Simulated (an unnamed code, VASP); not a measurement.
# Cross-check of Al between VASP and the unnamed code, part 2 of 3

One calculation is typed for both programs; each brings its own data sets. How far apart do they land? The cell is taken from a series of runs on this material, whose earlier steps may have relaxed, scaled, displaced or heated it; both programs get it as it stands.

VASP 6.6.1 and the unnamed code.

So far: The starting structure; the unnamed code: zone-centre phonons, LDA.

## Step 3: VASP: zone-centre phonons, LDA

Level of this step: LDA; plane waves and PAW (Al) (VASP).

The same cell, functional (in two slightly different forms), mesh and smearing now go to VASP, with its own data sets.

Lines of VASP's logs that name or quote its potential files are left out.

INCAR

```
SYSTEM = Al
PREC = Accurate
ENCUT = 500
EDIFF = 1E-08
NELM = 120
ISMEAR = 1
SIGMA = 0.15
LREAL = .FALSE.
ALGO = Normal
GGA = CA
NBANDS = 13
LORBIT = 11
LWAVE = .FALSE.
LCHARG = .FALSE.
ISIF = 2
LDIPOL = .TRUE.
IDIPOL = 3
DIPOL = 0.5 0.5 0.263
LVHAR = .TRUE.
IBRION = 8
LASPH = .TRUE.
GGA_COMPAT = .FALSE.
NELMDL = -8
KPAR = 2
```

POSCAR

```
Al
1.0
    2.7659423349      0.0000027950      0.0000000000
   -1.3829735880      2.3953749299      0.0000000000
    0.0000000000      0.0000000000     42.4600031270
Al
5
Direct
    0.0000000000      0.0000000000      0.1523886527
    0.3333333333      0.6666666667      0.2077724959
    0.6666666667      0.3333333333      0.2629531130
    0.0000000000      0.0000000000      0.3181337301
    0.3333333333      0.6666666667      0.3735175733
```

KPOINTS

```
Automatic mesh
0
Gamma
12 12 1
0 0 0
```

PAW data sets: Al (LDA family, release 64).

Started as:

```sh
$ mpirun -np 2 vasp_std
```

The program printed:

```text
[banner, memory and clock lines left out]
running    2 mpi-ranks, on    1 nodes
 distrk:  each k-point on    1 cores,    2 groups
 distr:  one band on    1 cores,    1 groups

 POSCAR found type information on POSCAR Al
 POSCAR found :  1 types and       5 ions
 LDA part: xc-table for (Slater(with rela. corr.)+CA(PZ))
 , standard interpolation
 POSCAR, INCAR and KPOINTS ok, starting setup
 FFT: planning ... GRIDC
 FFT: planning ... GRID_SOFT
 FFT: planning ... GRID
 WAVECAR not read
 entering main loop
       N       E                     dE             d eps       ncg     rms          rms(c)
DAV:   1     0.534614647850E+02    0.53461E+02   -0.44440E+03   502   0.740E+02
DAV:   2    -0.184945171451E+02   -0.71956E+02   -0.63459E+02   744   0.132E+02
DAV:   3    -0.208598773156E+02   -0.23654E+01   -0.22943E+01   652   0.255E+01
DAV:   4    -0.209492942506E+02   -0.89417E-01   -0.89313E-01   667   0.660E+00
DAV:   5    -0.209562359785E+02   -0.69417E-02   -0.69410E-02   833   0.162E+00
DAV:   6    -0.209563802912E+02   -0.14431E-03   -0.14431E-03   798   0.219E-01
DAV:   7    -0.209563872062E+02   -0.69149E-05   -0.69149E-05   836   0.383E-02
DAV:   8    -0.209563875148E+02   -0.30859E-06   -0.30869E-06   819   0.640E-03    0.354E+00
DAV:   9    -0.205365316797E+02    0.41986E+00   -0.31002E+00   544   0.961E+00    0.239E+00
DAV:  10    -0.202863136869E+02    0.25022E+00   -0.13122E+00   549   0.803E+00    0.143E+00
DAV:  11    -0.201767508964E+02    0.10956E+00   -0.34448E-01   594   0.310E+00    0.344E-01
DAV:  12    -0.201763397040E+02    0.41119E-03   -0.27468E-02   651   0.970E-01    0.283E-01
DAV:  13    -0.201752150057E+02    0.11247E-02   -0.18008E-03   722   0.258E-01    0.212E-01
DAV:  14    -0.201723157856E+02    0.28992E-02   -0.22136E-03   614   0.205E-01    0.468E-02
[...]
DAV:  25    -0.201734877947E+02   -0.28258E-05   -0.98215E-08   514   0.853E-04    0.546E-04
DAV:  26    -0.201734881551E+02   -0.36046E-06   -0.43761E-09   541   0.365E-04    0.115E-04
DAV:  27    -0.201734884580E+02   -0.30288E-06   -0.36533E-09   441   0.255E-04    0.166E-04
DAV:  28    -0.201734885304E+02   -0.72426E-07   -0.70858E-10   423   0.142E-04    0.499E-05
DAV:  29    -0.201734885802E+02   -0.49766E-07   -0.21556E-10   398   0.793E-05    0.181E-05
DAV:  30    -0.201734886005E+02   -0.20347E-07    0.81589E-12   317   0.499E-05    0.753E-06
DAV:  31    -0.201734886131E+02   -0.12585E-07    0.42483E-11   312   0.280E-05    0.154E-05
DAV:  32    -0.201734886188E+02   -0.56593E-08    0.41500E-11   307   0.238E-05
   1 F= -.20173489E+02 E0= -.20172879E+02  d E =-.182953E-02
 Linear response reoptimize wavefunctions to high precision
DAV:   1    -0.201734886206E+02   -0.17819E-08    0.57041E-11   437   0.151E-05
DAV:   2    -0.201734886206E+02   -0.63665E-11    0.65601E-11   357   0.779E-06
 Linear response DOF=           6
 Linear response progress:
  Degree of freedom:   1/  6
       N       E                     dE             d eps       ncg     rms          rms(c)
RMM:   1    -0.278975996901E-02   -0.27898E-02   -0.23710E-03  3206   0.295E-01
RMM:   2    -0.270277609491E-02    0.86984E-04   -0.64755E-05  2993   0.526E-02    0.386E-02
RMM:   3    -0.263294619078E-02    0.69830E-04   -0.96609E-06  3179   0.176E-02    0.230E-02
RMM:   4    -0.259089191794E-02    0.42054E-04   -0.14336E-05  3241   0.181E-02    0.126E-03
RMM:   5    -0.259286659423E-02   -0.19747E-05   -0.61213E-07  3583   0.420E-03    0.330E-03
RMM:   6    -0.259087821184E-02    0.19884E-05   -0.16509E-07  3559   0.124E-03    0.646E-04
RMM:   7    -0.259083384784E-02    0.44364E-07   -0.16862E-08  3414   0.622E-04    0.118E-04
RMM:   8    -0.259076845438E-02    0.65393E-07   -0.34321E-09  3637   0.162E-04    0.654E-05
RMM:   9    -0.259074431896E-02    0.24135E-07   -0.16001E-09  3563   0.514E-05    0.447E-05
RMM:  10    -0.259068837244E-02    0.55947E-07   -0.10391E-11  3439   0.336E-05    0.411E-06
RMM:  11    -0.259069029970E-02   -0.19273E-08    0.10278E-09  3792   0.780E-06    0.328E-06
 first order change of Fermi-energy   0.86433E-04
 force on displaced ion       1 direction 1 :  -0.469  -0.000   0.000
 Linear response progress:
  Degree of freedom:   2/  6
       N       E                     dE             d eps       ncg     rms          rms(c)
RMM:   1    -0.391729773639E-01   -0.39173E-01    0.94511E-01  1439   0.206E+00
RMM:   2    -0.425626872930E-01   -0.33897E-02   -0.18252E-02   872   0.727E-01    0.350E-01
RMM:   3    -0.102840885490E+01   -0.98585E+00   -0.13686E-01  1027   0.633E-01    0.229E+00
RMM:   4    -0.202741836843E-01    0.10081E+01   -0.97655E-02   996   0.510E-01    0.295E-02
RMM:   5    -0.203539199126E-01   -0.79736E-04   -0.71679E-04   856   0.991E-02    0.324E-02
RMM:   6    -0.203710975284E-01   -0.17178E-04   -0.23195E-05   887   0.254E-02    0.287E-02
RMM:   7    -0.203831512692E-01   -0.12054E-04   -0.90121E-06   928   0.107E-02    0.131E-02
RMM:   8    -0.204004580703E-01   -0.17307E-04   -0.59256E-06   913   0.848E-03    0.515E-03
RMM:   9    -0.204018497291E-01   -0.13917E-05   -0.32688E-07   968   0.246E-03    0.293E-03
RMM:  10    -0.204147217461E-01   -0.12872E-04   -0.80551E-07   893   0.270E-03    0.168E-03
RMM:  11    -0.204228669014E-01   -0.81452E-05   -0.67022E-08   942   0.131E-03    0.117E-03
[...]
Degree of freedom:   3/  6
       N       E                     dE             d eps       ncg     rms          rms(c)
RMM:   1    -0.305918177880E-02   -0.30592E-02   -0.26993E-03  3248   0.315E-01
RMM:   2    -0.293939703044E-02    0.11978E-03   -0.43659E-05  3010   0.409E-02    0.319E-02
RMM:   3    -0.290518578549E-02    0.34211E-04   -0.36450E-06  3211   0.111E-02    0.194E-02
RMM:   4    -0.288917306051E-02    0.16013E-04   -0.62635E-06  3228   0.131E-02    0.112E-03
RMM:   5    -0.289093284780E-02   -0.17598E-05   -0.31228E-07  3606   0.290E-03    0.249E-03
RMM:   6    -0.289037464227E-02    0.55821E-06   -0.89715E-08  3557   0.853E-04    0.522E-04
RMM:   7    -0.289163941618E-02   -0.12648E-05   -0.26957E-09  3427   0.492E-04    0.521E-05
RMM:   8    -0.289164646221E-02   -0.70460E-08    0.12312E-08  3581   0.116E-04    0.270E-05
 first order change of Fermi-energy   0.39148E-04
 force on displaced ion       2 direction 1 :  -0.993   0.000  -0.000
 Linear response progress:
  Degree of freedom:   4/  6
       N       E                     dE             d eps       ncg     rms          rms(c)
RMM:   1    -0.477103497176E-01   -0.47710E-01    0.57055E-01  1440   0.185E+00
RMM:   2    -0.404002356933E-01    0.73101E-02   -0.13387E-02   861   0.673E-01    0.328E-01
RMM:   3    -0.889364119606E+00   -0.84896E+00   -0.11772E-01  1025   0.578E-01    0.212E+00
RMM:   4    -0.212103543837E-01    0.86815E+00   -0.85291E-02  1011   0.476E-01    0.352E-02
RMM:   5    -0.211083925966E-01    0.10196E-03   -0.10534E-03   876   0.103E-01    0.302E-02
RMM:   6    -0.210952647708E-01    0.13128E-04   -0.64726E-05   880   0.316E-02    0.234E-02
RMM:   7    -0.211088663305E-01   -0.13602E-04   -0.81329E-06   916   0.113E-02    0.102E-02
RMM:   8    -0.211197940106E-01   -0.10928E-04   -0.24718E-06   930   0.593E-03    0.274E-03
RMM:   9    -0.211263789467E-01   -0.65849E-05   -0.76320E-07   925   0.277E-03    0.158E-03
RMM:  10    -0.211338037388E-01   -0.74248E-05   -0.46452E-07   909   0.189E-03    0.936E-04
RMM:  11    -0.211399955882E-01   -0.61918E-05   -0.29982E-07   910   0.134E-03    0.477E-04
RMM:  12    -0.211438452968E-01   -0.38497E-05   -0.52574E-08   936   0.831E-04    0.261E-04
RMM:  13    -0.211463489449E-01   -0.25036E-05   -0.46547E-08   921   0.660E-04    0.124E-04
RMM:  14    -0.211477112368E-01   -0.13623E-05    0.52019E-08   952   0.354E-04    0.649E-05
RMM:  15    -0.211481197152E-01   -0.40848E-06    0.34744E-08   943   0.158E-04    0.458E-05
RMM:  16    -0.211485601371E-01   -0.44042E-06    0.16563E-08   945   0.115E-04    0.192E-05
RMM:  17    -0.211486269070E-01   -0.66770E-07    0.15380E-08   963   0.397E-05    0.833E-06
RMM:  18    -0.211486842610E-01   -0.57354E-07    0.42779E-09   924   0.439E-05    0.700E-06
RMM:  19    -0.211486690934E-01    0.15168E-07    0.52188E-09   937   0.124E-05    0.594E-06
RMM:  20    -0.211486000550E-01    0.69038E-07    0.98071E-10   890   0.124E-05    0.432E-06
RMM:  21    -0.211485877074E-01    0.12348E-07    0.13036E-09   856   0.419E-06    0.217E-06
RMM:  22    -0.211485573461E-01    0.30361E-07    0.77926E-11   823   0.363E-06    0.142E-06
RMM:  23    -0.211485515739E-01    0.57723E-08    0.59961E-10   615   0.156E-06    0.697E-07
 first order change of Fermi-energy  -0.15638E+00
 force on displaced ion       2 direction 3 :  -0.000   0.000  -5.204
 Linear response progress:
  Degree of freedom:   5/  6
       N       E                     dE             d eps       ncg     rms          rms(c)
RMM:   1    -0.308574800712E-02   -0.30857E-02   -0.27182E-03  1879   0.304E-01
RMM:   2    -0.296112747489E-02    0.12462E-03   -0.45321E-05  1746   0.371E-02    0.323E-02
RMM:   3    -0.292660621575E-02    0.34521E-04   -0.35262E-06  1840   0.101E-02    0.196E-02
RMM:   4    -0.291123435294E-02    0.15372E-04   -0.68165E-06  1868   0.131E-02    0.922E-04
RMM:   5    -0.291225112660E-02   -0.10168E-05   -0.18686E-07  2006   0.271E-03    0.485E-04
RMM:   6    -0.291317206081E-02   -0.92093E-06   -0.12984E-08  1983   0.556E-04    0.156E-04
RMM:   7    -0.291331187834E-02   -0.13982E-06   -0.56605E-09  2032   0.190E-04    0.442E-05
RMM:   8    -0.291332427465E-02   -0.12396E-07    0.16378E-10  2051   0.576E-05    0.229E-05
RMM:   9    -0.291330707512E-02    0.17200E-07   -0.22212E-10  2055   0.184E-05    0.453E-06
RMM:  10    -0.291330653222E-02    0.54290E-09   -0.39728E-10  2088   0.568E-06    0.262E-06
 first order change of Fermi-energy  -0.30907E-03
 force on displaced ion       3 direction 1 :  -1.121  -0.000   0.000
 Linear response progress:
  Degree of freedom:   6/  6
       N       E                     dE             d eps       ncg     rms          rms(c)
RMM:   1    -0.563921347155E-01   -0.56392E-01    0.48597E-01  1402   0.184E+00
RMM:   2    -0.417322358286E-01    0.14660E-01   -0.12061E-02   864   0.633E-01    0.338E-01
RMM:   3    -0.937438374988E+00   -0.89571E+00   -0.12654E-01  1027   0.603E-01    0.218E+00
RMM:   4    -0.213157364837E-01    0.91612E+00   -0.90562E-02   994   0.485E-01    0.330E-02
RMM:   5    -0.211670025925E-01    0.14873E-03   -0.71289E-04   856   0.957E-02    0.236E-02
RMM:   6    -0.211969751447E-01   -0.29973E-04   -0.30275E-05   896   0.264E-02    0.175E-02
RMM:   7    -0.212236212620E-01   -0.26646E-04   -0.13932E-05   911   0.144E-02    0.350E-03
RMM:   8    -0.212228422989E-01    0.77896E-06   -0.83013E-07   936   0.430E-03    0.259E-03
RMM:   9    -0.212297992982E-01   -0.69570E-05   -0.89096E-07   894   0.293E-03    0.137E-03
RMM:  10    -0.212357202341E-01   -0.59209E-05   -0.19048E-07   918   0.148E-03    0.942E-04
RMM:  11    -0.212402594066E-01   -0.45392E-05   -0.68835E-08   912   0.954E-04    0.640E-04
RMM:  12    -0.212452551986E-01   -0.49958E-05   -0.11826E-07   895   0.933E-04    0.322E-04
RMM:  13    -0.212484738606E-01   -0.32187E-05   -0.11921E-07   932   0.720E-04    0.166E-04
RMM:  14    -0.212501753099E-01   -0.17014E-05   -0.24023E-08   933   0.414E-04    0.798E-05
RMM:  15    -0.212506085525E-01   -0.43324E-06    0.35075E-09   955   0.158E-04    0.702E-05
RMM:  16    -0.212513025570E-01   -0.69400E-06   -0.76303E-09   929   0.139E-04    0.272E-05
RMM:  17    -0.212514832592E-01   -0.18070E-06   -0.24005E-09   974   0.520E-05    0.116E-05
RMM:  18    -0.212516014490E-01   -0.11819E-06   -0.14218E-09   926   0.351E-05    0.368E-06
RMM:  19    -0.212516073165E-01   -0.58675E-08   -0.17063E-10   932   0.142E-05    0.273E-06
 first order change of Fermi-energy   0.27041E-01
 force on displaced ion       3 direction 3 :  -0.000  -0.000  -4.892
 Linear response finished
```

## Rerun: the dipole correction in a response run

The input of VASP's phonon run in step 3 combines linear response (IBRION = 8) with the dipole correction (LDIPOL). VASP doesn't warn of that, but in this version the combination can spoil the modes that move atoms along the normal.

The rerun leaves the dipole correction out. Changes to INCAR:

```diff
-LDIPOL = .TRUE.
-IDIPOL = 3
-DIPOL = 0.5 0.5 0.263
-LVHAR = .TRUE.
-KPAR = 2
+KPAR = 4
```

KPAR shares the k points among the ranks. The runs side by side:

| run | LDIPOL |
| --- | --- |
| first run | on |
| rerun | off |
| finite displacements | on |

The modes in cm⁻¹, with imaginary ones negative and each column sorted, so that a row need not be the same vibration throughout:

| no. | first run | rerun | finite displacements |
| --- | --- | --- | --- |
| 1 | -1.6 | -0.3 | -0.1 |
| 2 | 0.0 | -0.3 | -0.1 |
| 3 | 0.0 | -0.1 | 0.0 |
| 4 | 43.3 | 44.2 | 43.7 |
| 5 | 43.3 | 44.2 | 43.7 |
| 6 | 86.9 | 87.0 | 86.6 |
| 7 | 86.9 | 87.0 | 86.6 |
| 8 | 115.5 | 116.1 | 115.5 |
| 9 | 115.5 | 116.1 | 115.5 |
| 10 | 116.8 | 116.9 | 116.8 |
| 11 | 134.2 | 134.3 | 133.5 |
| 12 | 134.2 | 134.3 | 133.5 |
| 13 | 186.0 | 186.0 | 185.8 |
| 14 | 267.2 | 267.2 | 267.2 |
| 15 | 301.4 | 301.4 | 301.4 |

Finite displacements (IBRION = 6) are an independent check, and do work with the dipole correction. Row by row, the rerun and that check differ by at most 0.9 cm⁻¹. The first run was on 2 MPI ranks of AMD EPYC 9R45 (Zen 5), shared host. The new runs used another build of VASP 6.6.1, on 4 MPI ranks of AMD EPYC (Zen 3) in a virtual machine, shared host.

Row by row, the first run and the rerun differ by at most 1.3 cm⁻¹. The other numbers above are still those of the first settings.

(Part 2 of 3 ends here.)

[Lines on the potential files, build, host, timing and source positions are cut from VASP's logs without a mark.]

[Logs are printed without paths, hosts, clocks, repeated set-up lines and the standing remarks that a program may print on its own settings, such as how far it seeks lower states.]

[Hosts, paths, dates, database ids (printed as entryN), source tags and the programs' standing remarks are cut or masked in the printed files.]
